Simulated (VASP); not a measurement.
## CdTe: input slips in a phonon run and what they do

Aim: see how common mistakes in a phonon run show up, on CdTe. The starting structure is a measured crystal structure from the Crystallography Open Database.

Main program and level: VASP 6.6.1; Kohn-Sham DFT with plane waves and PAW; LDA.

## (1) The structure

It takes space group F-43m (No. 216, cubic). The conventional cell has a = 6.480 Å, b = 6.480 Å, c = 6.480 Å, α = 90.00°, β = 90.00°, γ = 90.00°. Nearest to Te lie 4 Cd at 2.81 Å. Nearest to Cd lie 4 Te at 2.81 Å. Farther neighbours and most contacts between anions are not listed.

Coordinates:

```xyz
2
Lattice="0.0000 3.2400 3.2400 3.2400 0.0000 3.2400 3.2400 3.2400 0.0000" Properties=species:S:1:pos:R:3 pbc="T T T"
Te    4.8600    4.8600    4.8600
Cd    0.0000    0.0000    0.0000
```

## (2) Reference modes

The cell comes from a relaxation at this level, not shown (66.12 Å³).

INCAR

```
SYSTEM = CdTe
PREC = Accurate
ENCUT = 450
EDIFF = 1E-08
NELM = 100
ISMEAR = 0
SIGMA = 0.03
LREAL = .FALSE.
ALGO = Normal
GGA = CA
NBANDS = 15
LORBIT = 11
LWAVE = .FALSE.
LCHARG = .FALSE.
KPAR = 2
IBRION = 8
LEPSILON = .TRUE.
ISIF = 2
```

POSCAR

```
CdTe
1.0
    0.0000000000      3.2094696743      3.2094696743
    3.2094696743      0.0000000000      3.2094696743
    3.2094696743      3.2094696743      0.0000000000
Te Cd
1 1
Direct
    0.7500000000      0.7500000000      0.7500000000
    0.0000000000      0.0000000000      0.0000000000
```

KPOINTS

```
Automatic mesh
0
Gamma
6 6 6
0 0 0
```

The projector-augmented-wave data sets are Te and Cd (LDA family, release 64).

Run with:

```sh
mpirun -np 2 vasp_std
```

The log of the run:

```text
[banner, memory and clock lines left out]
running    2 mpi-ranks, on    1 nodes
 distrk:  each k-point on    1 cores,    2 groups
 distr:  one band on    1 cores,    1 groups

 POSCAR found type information on POSCAR TeCd
 POSCAR found :  2 types and       2 ions
 LDA part: xc-table for (Slater(with rela. corr.)+CA(PZ))
 , standard interpolation
 POSCAR, INCAR and KPOINTS ok, starting setup
 FFT: planning ... GRIDC
 FFT: planning ... GRID_SOFT
 FFT: planning ... GRID
 WAVECAR not read
 entering main loop
       N       E                     dE             d eps       ncg     rms          rms(c)
DAV:   1     0.934839797786E+02    0.93484E+02   -0.78227E+03   496   0.938E+02
DAV:   2    -0.271434863721E+01   -0.96198E+02   -0.92220E+02   543   0.239E+02
DAV:   3    -0.625471526534E+01   -0.35404E+01   -0.35339E+01   606   0.479E+01
DAV:   4    -0.628844713650E+01   -0.33732E-01   -0.33730E-01   699   0.403E+00
DAV:   5    -0.628852514593E+01   -0.78009E-04   -0.78009E-04   613   0.185E-01    0.598E+00
DAV:   6    -0.606834536700E+01    0.22018E+00   -0.39089E-01   529   0.829E+00    0.483E+00
DAV:   7    -0.604627539977E+01    0.22070E-01   -0.98302E-02   564   0.219E+00    0.177E+00
DAV:   8    -0.604433752901E+01    0.19379E-02   -0.10340E-02   557   0.128E+00    0.471E-01
DAV:   9    -0.604405500345E+01    0.28253E-03   -0.77060E-04   592   0.314E-01    0.125E-01
DAV:  10    -0.604404424738E+01    0.10756E-04   -0.90657E-05   581   0.878E-02    0.574E-02
DAV:  11    -0.604404825785E+01   -0.40105E-05   -0.21607E-05   572   0.422E-02    0.328E-02
DAV:  12    -0.604404727570E+01    0.98215E-06   -0.21194E-06   508   0.123E-02    0.164E-02
DAV:  13    -0.604404720333E+01    0.72373E-07   -0.60769E-07   606   0.361E-03    0.311E-03
DAV:  14    -0.604404719560E+01    0.77225E-08   -0.53900E-08   585   0.263E-03
   1 F= -.60440472E+01 E0= -.60440472E+01  d E =-.161829E-18
 Linear response reoptimize wavefunctions to high precision
DAV:   1    -0.604404719355E+01    0.20573E-08   -0.71058E-09   557   0.788E-04
DAV:   2    -0.604404719355E+01   -0.27285E-11   -0.22582E-10   331   0.108E-04
 Linear response G [H, r] |phi>, progress :
  Direction:   1
       N       E                     dE             d eps       ncg     rms
RMM:   1    -0.865978651659E+02   -0.86598E+02    0.13946E+02   927   0.676E+01
RMM:   2    -0.891420816606E+02   -0.25442E+01   -0.72046E+00   801   0.160E+01
RMM:   3    -0.892056556473E+02   -0.63574E-01   -0.22576E-01   824   0.267E+00
RMM:   4    -0.892097755219E+02   -0.41199E-02   -0.58568E-03   832   0.410E-01
RMM:   5    -0.892098767558E+02   -0.10123E-03   -0.25351E-04   855   0.857E-02
RMM:   6    -0.892098848644E+02   -0.81087E-05    0.11680E-05   862   0.193E-02
RMM:   7    -0.892098872338E+02   -0.23693E-05    0.86635E-06   864   0.501E-03
RMM:   8    -0.892098877219E+02   -0.48809E-06   -0.21551E-05   819   0.148E-03
RMM:   9    -0.892098881296E+02   -0.40778E-06    0.28202E-05   689   0.689E-04
RMM:  10    -0.892098880394E+02    0.90250E-07    0.52867E-05   599   0.525E-04
RMM:  11    -0.892098878818E+02    0.15759E-06    0.54244E-05   552   0.462E-04
RMM:  12    -0.892098878333E+02    0.48561E-07    0.37310E-05   486   0.466E-04
RMM:  13    -0.892098878891E+02   -0.55860E-07    0.16448E-05   460   0.443E-04
RMM:  14    -0.892098878589E+02    0.30181E-07    0.44678E-05   425   0.470E-04
 Linear response G [H, r] |phi>, progress :
  Direction:   2
       N       E                     dE             d eps       ncg     rms
RMM:   1    -0.881685538034E+02   -0.88169E+02    0.99086E+01   923   0.665E+01
RMM:   2    -0.905799798810E+02   -0.24114E+01   -0.69780E+00   793   0.158E+01
RMM:   3    -0.906469130939E+02   -0.66933E-01   -0.21197E-01   813   0.264E+00
RMM:   4    -0.906505544467E+02   -0.36414E-02   -0.55807E-03   831   0.401E-01
RMM:   5    -0.906506417020E+02   -0.87255E-04   -0.24978E-04   858   0.853E-02
RMM:   6    -0.906506498968E+02   -0.81948E-05    0.27771E-06   861   0.186E-02
RMM:   7    -0.906506520178E+02   -0.21210E-05    0.70013E-07   868   0.478E-03
RMM:   8    -0.906506526281E+02   -0.61033E-06   -0.59122E-06   798   0.134E-03
RMM:   9    -0.906506525032E+02    0.12499E-06   -0.31336E-05   690   0.590E-04
RMM:  10    -0.906506525930E+02   -0.89842E-07   -0.58298E-05   600   0.417E-04
RMM:  11    -0.906506527828E+02   -0.18982E-06   -0.35917E-05   552   0.392E-04
RMM:  12    -0.906506528242E+02   -0.41358E-07   -0.59384E-05   481   0.364E-04
RMM:  13    -0.906506528585E+02   -0.34306E-07   -0.47726E-05   454   0.376E-04
RMM:  14    -0.906506528516E+02    0.69176E-08   -0.48708E-05   415   0.372E-04
 Linear response G [H, r] |phi>, progress :
  Direction:   3
       N       E                     dE             d eps       ncg     rms
RMM:   1    -0.713484862120E+02   -0.71348E+02    0.26731E+02   875   0.695E+01
RMM:   2    -0.757946479674E+02   -0.44462E+01   -0.65634E+00   805   0.152E+01
RMM:   3    -0.758326721334E+02   -0.38024E-01   -0.19321E-01   814   0.238E+00
RMM:   4    -0.758354002348E+02   -0.27281E-02   -0.50061E-03   822   0.367E-01
RMM:   5    -0.758354416881E+02   -0.41453E-04   -0.20633E-04   831   0.691E-02
RMM:   6    -0.758354469792E+02   -0.52911E-05   -0.15599E-05   869   0.157E-02
RMM:   7    -0.758354471882E+02   -0.20901E-06   -0.13817E-06   838   0.419E-03
[...]
RMM:   7    -0.324382609283E+01   -0.72441E-03   -0.27166E-05  2271   0.148E-02    0.629E-03
RMM:   8    -0.324388490497E+01   -0.58812E-04   -0.69331E-05  2275   0.397E-03    0.121E-03
RMM:   9    -0.324391116443E+01   -0.26259E-04   -0.39453E-05  2227   0.141E-03    0.398E-04
RMM:  10    -0.324391436691E+01   -0.32025E-05   -0.37559E-06  2183   0.218E-04    0.155E-04
RMM:  11    -0.324391314839E+01    0.12185E-05   -0.37394E-06  1655   0.828E-05    0.166E-05
RMM:  12    -0.324391301182E+01    0.13657E-06   -0.78869E-07  1047   0.352E-05    0.108E-05
RMM:  13    -0.324391272215E+01    0.28967E-06   -0.15420E-07   760   0.379E-05    0.111E-06
 change of polarisation eV/A/(eV/A) component  1 :     6.259     1.120     0.325
 dielectric tensor                  component  1 :    18.130     3.065     0.891
 Linear response to external field, progress :
  Direction:   2
       N       E                     dE             d eps       ncg     rms          rms(c)
RMM:   1    -0.239908492245E+01   -0.23991E+01   -0.14365E+01  2793   0.328E+00
RMM:   2    -0.322117065792E+01   -0.82209E+00   -0.26064E-02  2230   0.709E-01    0.293E+00
RMM:   3    -0.317342303564E+01    0.47748E-01   -0.30763E-02  2197   0.896E-01    0.164E+00
RMM:   4    -0.322525281791E+01   -0.51830E-01   -0.46750E-02  2212   0.108E+00    0.205E-01
RMM:   5    -0.323945553812E+01   -0.14203E-01   -0.13834E-03  2212   0.208E-01    0.385E-02
RMM:   6    -0.324310240401E+01   -0.36469E-02   -0.73068E-05  2235   0.451E-02    0.212E-02
RMM:   7    -0.324382686120E+01   -0.72446E-03   -0.17787E-05  2269   0.148E-02    0.632E-03
RMM:   8    -0.324388457077E+01   -0.57710E-04   -0.23447E-05  2274   0.396E-03    0.122E-03
RMM:   9    -0.324391108410E+01   -0.26513E-04   -0.32372E-05  2236   0.140E-03    0.398E-04
RMM:  10    -0.324391438499E+01   -0.33009E-05   -0.58521E-06  2192   0.218E-04    0.154E-04
RMM:  11    -0.324391301063E+01    0.13744E-05   -0.15582E-06  1659   0.826E-05    0.166E-05
RMM:  12    -0.324391311383E+01   -0.10320E-06   -0.57027E-07  1043   0.352E-05    0.104E-05
RMM:  13    -0.324391286302E+01    0.25081E-06   -0.17616E-10   764   0.379E-05    0.111E-06
 change of polarisation eV/A/(eV/A) component  2 :     1.120     6.259     0.296
 dielectric tensor                  component  2 :     3.065    18.130     0.811
 Linear response to external field, progress :
  Direction:   3
       N       E                     dE             d eps       ncg     rms          rms(c)
RMM:   1    -0.241677795534E+01   -0.24168E+01   -0.14542E+01  2793   0.327E+00
RMM:   2    -0.322056965579E+01   -0.80379E+00   -0.18848E-02  2235   0.707E-01    0.293E+00
RMM:   3    -0.317341437998E+01    0.47155E-01   -0.30678E-02  2202   0.895E-01    0.164E+00
RMM:   4    -0.322523253601E+01   -0.51818E-01   -0.46401E-02  2210   0.108E+00    0.205E-01
RMM:   5    -0.323943790819E+01   -0.14205E-01   -0.13817E-03  2213   0.208E-01    0.386E-02
RMM:   6    -0.324310232437E+01   -0.36644E-02   -0.72638E-05  2238   0.451E-02    0.213E-02
RMM:   7    -0.324382599955E+01   -0.72368E-03   -0.25147E-05  2267   0.148E-02    0.630E-03
RMM:   8    -0.324388505145E+01   -0.59052E-04   -0.61241E-05  2281   0.397E-03    0.121E-03
RMM:   9    -0.324391150553E+01   -0.26454E-04   -0.22775E-05  2232   0.140E-03    0.397E-04
RMM:  10    -0.324391449308E+01   -0.29876E-05   -0.56724E-06  2181   0.217E-04    0.155E-04
RMM:  11    -0.324391318529E+01    0.13078E-05   -0.35272E-06  1644   0.828E-05    0.167E-05
RMM:  12    -0.324391318841E+01   -0.31233E-08   -0.97028E-07  1070   0.352E-05    0.107E-05
RMM:  13    -0.324391303530E+01    0.15311E-06    0.29544E-10   782   0.379E-05    0.112E-06
 change of polarisation eV/A/(eV/A) component  3 :     0.875     0.570     6.259
 dielectric tensor                  component  3 :     2.395     1.561    18.130
 Linear response DOF=           2
 Linear response progress:
  Degree of freedom:   1/  2
       N       E                     dE             d eps       ncg     rms          rms(c)
RMM:   1    -0.490257493254E-01   -0.49026E-01    0.71393E-02  3283   0.102E+00
RMM:   2    -0.493841823479E-01   -0.35843E-03   -0.17499E-03  2156   0.275E-01    0.112E-01
RMM:   3    -0.494667671320E-01   -0.82585E-04   -0.11757E-04  2228   0.611E-02    0.637E-02
RMM:   4    -0.495986491134E-01   -0.13188E-03   -0.32250E-05  2221   0.324E-02    0.611E-03
RMM:   5    -0.496056525988E-01   -0.70035E-05   -0.25211E-06  2274   0.572E-03    0.236E-03
RMM:   6    -0.496025212471E-01    0.31314E-05   -0.94778E-08  2284   0.158E-03    0.119E-03
RMM:   7    -0.496000336600E-01    0.24876E-05    0.15231E-07  2284   0.499E-04    0.345E-04
RMM:   8    -0.496004030771E-01   -0.36942E-06    0.34435E-08  2311   0.178E-04    0.574E-05
RMM:   9    -0.496003947897E-01    0.82874E-08    0.11857E-08  2318   0.404E-05    0.802E-06
 first order change of Fermi-energy   0.47884E-03
 force on displaced ion       1 direction 1 :  -4.876  -0.000  -0.000
 Born effective charge ion    1 direction 1 :  -2.639   0.000   0.000
 Linear response progress:
  Degree of freedom:   2/  2
       N       E                     dE             d eps       ncg     rms          rms(c)
RMM:   1    -0.432601439867E+00   -0.43260E+00   -0.22423E-01  2278   0.329E+00
RMM:   2    -0.432652536462E+00   -0.51097E-04   -0.21351E-03  2098   0.350E-01    0.102E-01
RMM:   3    -0.432317617362E+00    0.33492E-03   -0.39117E-05  2283   0.447E-02    0.591E-02
RMM:   4    -0.431938605071E+00    0.37901E-03   -0.23038E-05  2044   0.291E-02    0.731E-03
RMM:   5    -0.431940582481E+00   -0.19774E-05   -0.69980E-07  2391   0.569E-03    0.328E-03
RMM:   6    -0.431962098286E+00   -0.21516E-04   -0.36354E-07  2286   0.297E-03    0.551E-04
RMM:   7    -0.431962188391E+00   -0.90106E-07   -0.50745E-08  2378   0.571E-04    0.297E-04
RMM:   8    -0.431964266772E+00   -0.20784E-05   -0.64677E-09  2313   0.240E-04    0.466E-05
RMM:   9    -0.431963923027E+00    0.34375E-06    0.49842E-10  2403   0.518E-05    0.132E-05
RMM:  10    -0.431964007751E+00   -0.84724E-07    0.77962E-09  2345   0.291E-05    0.349E-06
RMM:  11    -0.431963979602E+00    0.28149E-07    0.75599E-09  2430   0.824E-06    0.826E-07
RMM:  12    -0.431963977776E+00    0.18265E-08    0.12817E-09  1797   0.392E-06    0.423E-07
 first order change of Fermi-energy  -0.11167E-03
 force on displaced ion       2 direction 1 :  -4.903  -0.000  -0.000
 Born effective charge ion    2 direction 1 :   2.294   0.000   0.000
 Born effective charges drift removed
 Linear response finished
```

It took 2.3 min on 2 MPI ranks of AMD EPYC 7R43, shared host; peak memory 0.43 GiB.

The logs omit lines about the potential files and the build; timing stands in the text.

Parts of OUTCAR (step 2):

```text
ion  position               nearest neighbor table
   1  0.750  0.750  0.750-   2 2.78   2 2.78   2 2.78   2 2.78
   2  0.000  0.000  0.000-   1 2.78   1 2.78   1 2.78   1 2.78

  LATTYP: Found a face centered cubic cell.
 ALAT       =     6.4189393486

 Subroutine GETGRP returns: Found 24 space group operations
 (whereof 24 operations were pure point group operations)

The static configuration has the point symmetry T_d .

 Found     16 irreducible k-points:

   k-points           NKPTS =     16   k-points in BZ     NKDIM =     16   number of bands    NBANDS=     15

   dimension x,y,z NGX =    32 NGY =   32 NGZ =   32
   dimension x,y,z NGXF=    64 NGYF=   64 NGZF=   64

   ENCUT  =  450.0 eV  33.07 Ry    5.75 a.u.   7.85  7.85  7.85*2*pi/ulx,y,z

   NELECT =      18.0000    total number of electrons

 k-points in reciprocal lattice and weights: Automatic mesh
   0.00000000  0.00000000  0.00000000       0.005
   0.16666667  0.00000000  0.00000000       0.037
   0.33333333  0.00000000  0.00000000       0.037
   0.50000000  0.00000000  0.00000000       0.019
   0.16666667  0.16666667  0.00000000       0.028
   0.33333333  0.16666667  0.00000000       0.111
   0.50000000  0.16666667  0.00000000       0.111
  -0.33333333  0.16666667  0.00000000       0.111
  -0.16666667  0.16666667  0.00000000       0.056
[...]
-0.33333333  0.33333333  0.16666667       0.111
  -0.33333333  0.50000000  0.16666667       0.056

 average (electrostatic) potential at core
       1 -92.0925       2 -39.6707

  Total       -0.0129397     -0.0129397     -0.0129397      0.0000000      0.0000000     -0.0000000
  in kB       -0.3135478     -0.3135478     -0.3135478      0.0000000      0.0000000     -0.0000000
  external PRESSURE =      -0.3135478 kB  Pullay stress =       0.0000000 kB

  energy-cutoff  :      450.00
  volume of cell :       66.12
      direct lattice vectors                 reciprocal lattice vectors
     0.000000000  3.209469674  3.209469674    -0.155788978  0.155788978  0.155788978
     3.209469674  0.000000000  3.209469674     0.155788978 -0.155788978  0.155788978
     3.209469674  3.209469674  0.000000000     0.155788978  0.155788978 -0.155788978

 POSITION                                       TOTAL-FORCE (eV/Angst)
 -----------------------------------------------------------------------------------
      4.81420      4.81420      4.81420        -0.000000      0.000000      0.000000
      0.00000      0.00000      0.00000         0.000000     -0.000000     -0.000000
 -----------------------------------------------------------------------------------
    total drift:                               -0.000000     -0.000000     -0.000000

 MACROSCOPIC STATIC DIELECTRIC TENSOR (including local field effects in DFT)
 ------------------------------------------------------
          18.129938     0.000000     0.000000
           0.000000    18.129938     0.000000
          -0.000000    -0.000000    18.129938
 ------------------------------------------------------

 PIEZOELECTRIC TENSOR (including local field effects)  for field in x, y, z        (C/m^2)
          XX          YY          ZZ          XY          YZ          ZX
  --------------------------------------------------------------------------------
  x     0.00000     0.00000    -0.00000     0.00000     0.77894     0.00000
  y    -0.00000    -0.00000     0.00000     0.00000     0.00000     0.77894
  z    -0.00000    -0.00000    -0.00000     0.77894     0.00000     0.00000

 BORN EFFECTIVE CHARGES (including local field effects) (in |e|, cummulative output)
 ---------------------------------------------------------------------------------
 ion    1
    1    -2.46788     0.00000     0.00000
    2     0.00000    -2.46788     0.00000
    3     0.00000     0.00000    -2.46788
 ion    2
    1     2.46788     0.00000     0.00000
    2     0.00000     2.46788     0.00000
    3     0.00000     0.00000     2.46788

 Eigenvectors and eigenvalues of the dynamical matrix
 ----------------------------------------------------

   1 f  =    4.472128 THz    28.099207 2PiTHz  149.174123 cm-1    18.495226 meV
             X         Y         Z           dx          dy          dz
      4.814205  4.814205  4.814205    -0.000000    0.683367    0.000000
      0.000000  0.000000  0.000000     0.000000   -0.730075    0.000000

   2 f  =    4.472128 THz    28.099207 2PiTHz  149.174123 cm-1    18.495226 meV
             X         Y         Z           dx          dy          dz
      4.814205  4.814205  4.814205     0.000000    0.000000   -0.683367
      0.000000  0.000000  0.000000     0.000000    0.000000    0.730075

   3 f  =    4.472128 THz    28.099207 2PiTHz  149.174123 cm-1    18.495226 meV
             X         Y         Z           dx          dy          dz
      4.814205  4.814205  4.814205     0.683367   -0.000000   -0.000000
      0.000000  0.000000  0.000000    -0.730075   -0.000000   -0.000000

   4 f/i=    0.006128 THz     0.038502 2PiTHz    0.204403 cm-1     0.025343 meV
             X         Y         Z           dx          dy          dz
      4.814205  4.814205  4.814205    -0.243833    0.684235   -0.073330
      0.000000  0.000000  0.000000    -0.228233    0.640460   -0.068639

   5 f/i=    0.006128 THz     0.038502 2PiTHz    0.204403 cm-1     0.025343 meV
             X         Y         Z           dx          dy          dz
      4.814205  4.814205  4.814205     0.687797    0.239814   -0.049337
      0.000000  0.000000  0.000000     0.643794    0.224472   -0.046181

   6 f/i=    0.006128 THz     0.038502 2PiTHz    0.204403 cm-1     0.025343 meV
             X         Y         Z           dx          dy          dz
      4.814205  4.814205  4.814205     0.022152    0.085561    0.724706
      0.000000  0.000000  0.000000     0.020735    0.080087    0.678341

 MACROSCOPIC STATIC DIELECTRIC TENSOR IONIC CONTRIBUTION
 ------------------------------------------------------
           3.408812     0.000000     0.000000
           0.000000     3.408812     0.000000
           0.000000     0.000000     3.408812
 ------------------------------------------------------

 ELASTIC MODULI CONTR FROM IONIC RELAXATION (kBar)
 Direction    XX          YY          ZZ          XY          YZ          ZX
 --------------------------------------------------------------------------------
 XX          -0.0000      0.0000     -0.0000      0.0000      0.0000     -0.0000
 YY           0.0000     -0.0000      0.0000      0.0000      0.0000      0.0000
 ZZ          -0.0000      0.0000     -0.0000     -0.0000      0.0000     -0.0000
 XY           0.0000      0.0000     -0.0000   -195.0097      0.0000      0.0000
 YZ           0.0000      0.0000      0.0000      0.0000   -195.0097      0.0000
 ZX          -0.0000      0.0000     -0.0000      0.0000      0.0000   -195.0097
 --------------------------------------------------------------------------------

 PIEZOELECTRIC TENSOR IONIC CONTR  for field in x, y, z        (C/m^2)
          XX          YY          ZZ          XY          YZ          ZX
  --------------------------------------------------------------------------------
  x     0.00000     0.00000     0.00000     0.00000    -0.76719     0.00000
  y    -0.00000     0.00000    -0.00000     0.00000     0.00000    -0.76719
  z     0.00000     0.00000    -0.00000    -0.76719     0.00000     0.00000
```

Energies printed during the response cycles are not total energies of the cell.

Reference: the zone-centre mode is T2 149.2 cm⁻¹.

## Correction: too coarse a k mesh for the dielectric tensor

The dielectric tensor of the phonon run in step 2 comes from a 6×6×6 mesh. It converges far more slowly with the k mesh than the energy does, because the transitions with the least energy weigh most and often lie in a small part of the zone. VASP doesn't warn of that, so only denser meshes can show it.

The rerun has a denser mesh (without the modes, to save time). Changes to INCAR:

```diff
-KPAR = 2
-IBRION = 8
```

KPOINTS:

```
Automatic mesh
0
Gamma
36 36 36
0 0 0
```

VASP rounds the bands to 16 for these ranks. Before and after:

| run | k mesh | ε∞ xx | Born charge xx of the first Te (e) | Born charge xx of the first Cd (e) | wall time |
| --- | --- | --- | --- | --- | --- |
| first run | 6×6×6 | 18.130 | -2.468 | 2.468 | 2.3 min |
| the same again | 6×6×6 | 18.130 | -2.468 | 2.468 | 24 s (on 32 ranks) |
| test | 9×9×9 | 11.378 | -2.191 | 2.191 | 29 s (on 32 ranks) |
| test | 12×12×12 | 9.905 | -2.143 | 2.143 | 57 s (on 32 ranks) |
| test | 18×18×18 | 9.275 | -2.126 | 2.126 | 2.7 min (on 32 ranks) |
| test | 24×24×24 | 9.168 | -2.124 | 2.124 | 6.1 min (on 32 ranks) |
| rerun | 36×36×36 | 9.137 | -2.123 | 2.123 | 45 min |

The last two rows agree within 0.032 in ε∞ and 0.001 e, so these results are converged in this setting to about that. The first run was on 2 MPI ranks of AMD EPYC 7R43 (Zen 3), shared host. The new runs used another build of VASP 6.6.1, and the rerun was on 8 MPI ranks of AMD EPYC (Zen 4) in a virtual machine, shared host.

ε∞ xx goes from 18.130 to 9.137 (-49.6 %), the Born charge xx of the first Te goes from -2.468 to -2.123 e (-14.0 %) and the Born charge xx of the first Cd goes from 2.468 to 2.123 e (-14.0 %). The new values replace the first ones. The other numbers above are still those of the first settings.

(Part 1 of 2 ends here.)

[Lines on the potential files, build, host, timing and source positions are cut from VASP's logs without a mark.]

[Logs are printed without paths, hosts, clocks, repeated set-up lines and the standing remarks that a program may print on its own settings, such as how far it seeks lower states.]

[Hosts, paths, dates, database ids (printed as entryN), source tags and the programs' standing remarks are cut or masked in the printed files.]
